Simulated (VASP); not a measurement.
A run of VASP 6.6.1 is set up as follows.

Contents of POSCAR:

```
MoS2
1.0
    3.1841260822      0.0000000000      0.0000000000
   -1.5920630411      2.7575340760      0.0000000000
    0.0000000000      0.0000000000     17.3345999500
Mo S
1 2
Direct
    0.0000000000      0.0000000000      0.0000000000
    0.3333333333      0.6666666667      0.9105070200
    0.3333333333      0.6666666667      0.0894929800
```

INCAR.step1

```
SYSTEM = MoS2
PREC = Accurate ; ENCUT = 500
EDIFF = 1E-8 ; ISMEAR = 0
SIGMA = 0.01 ; LREAL = .False.
LASPH = .True. ; NELM = 60
ALGO = Fast ; LWAVE = .True.
LCHARG = .False. ; GGA = PS
KPAR = 4
```

The input INCAR.step2:

```
SYSTEM = MoS2
PREC = Accurate ; ENCUT = 500
EDIFF = 1E-8 ; ISMEAR = 0
SIGMA = 0.01 ; LREAL = .False.
LASPH = .True. ; NELM = 1
ALGO = Exact ; LWAVE = .True.
LCHARG = .False. ; GGA = PS
NBANDS = 433 ; LOPTICS = .True.
ISTART = 1 ; KPAR = 4
```

INCAR.step3

```
SYSTEM = MoS2
PREC = Accurate ; ENCUT = 500
EDIFF = 1E-8 ; ISMEAR = 0
SIGMA = 0.01 ; LREAL = .False.
LASPH = .True. ; ALGO = EVGW0
LWAVE = .False. ; LCHARG = .False.
GGA = PS ; NELMGW = 1
NBANDS = 433 ; ENCUTGW = 120
NOMEGA = 50 ; PRECFOCK = Fast
ISTART = 1 ; NBANDSGW = 21
KPAR = 4
```

KPOINTS

```
regular mesh
0
Gamma
  4 4 1
  0 0 0
```

Potentials or basis: VASP PAW PBE potentials, release 64 (Mo_sv_GW, S_GW).

Launch:

```bash
$ cat potpaw_PBE.64/Mo_sv_GW/POTCAR potpaw_PBE.64/S_GW/POTCAR > POTCAR
$ cp INCAR.step1 INCAR
$ mpirun -np 4 vasp_std > vasp.out
$ cp INCAR.step2 INCAR
$ mpirun -np 4 vasp_std > vasp.out
$ cp INCAR.step3 INCAR
$ mpirun -np 4 vasp_std > vasp.out
```

**Question.** Estimate the quasiparticle gap.

**Answer.** 3.39 eV.

**Question.** What does it give for the least direct quasiparticle gap?

**Answer.** 3.98 eV.

**Question.** Estimate the band gap on the k mesh, mean-field level.

**Answer.** 2.14 eV, indirect (least direct gap 2.72 eV).

Caveat: the k mesh is coarse (spacing up to 0.57 Å⁻¹), so the values aren't converged; screening cutoff and mesh are small and nothing is extrapolated, so the quasiparticle values aren't converged.

Refining the calculation:

A setting needs another look in the VASP run above. The frequency grid, with NOMEGA = 50 and OMEGAMAX left to VASP, is too coarse. By default VASP stretches the grid to reach the deepest valence level, and Mo_sv_GW holds deep semicore states, so few points are left for the transitions near the gap.

So the calculation was run again with these lines in the INCAR, and nothing else changed:

```
NOMEGA = 96
OMEGAMAX = 30
```

A third run, with NOMEGA = 192, tests whether that is enough.

|  | first run | second run | third run |
| --- | --- | --- | --- |
| quasiparticle gap (eV) | 3.39 | 3.16 | 3.14 |
| least direct quasiparticle gap (eV) | 3.98 | 3.75 | 3.73 |

The coarse grid made the gap 0.23 eV wider than the second run's. Refining further moves it by only 0.02 eV, so about 3.14 eV is the value to keep from these settings. The k mesh, the bands and the response cutoff are unchanged, so this says nothing about their convergence.

All runs used VASP 6.6.1, the later ones in a build with local bug fixes that don't change this comparison. The second took 16 min on one core of an Intel Xeon Platinum 8375C, on a shared host.
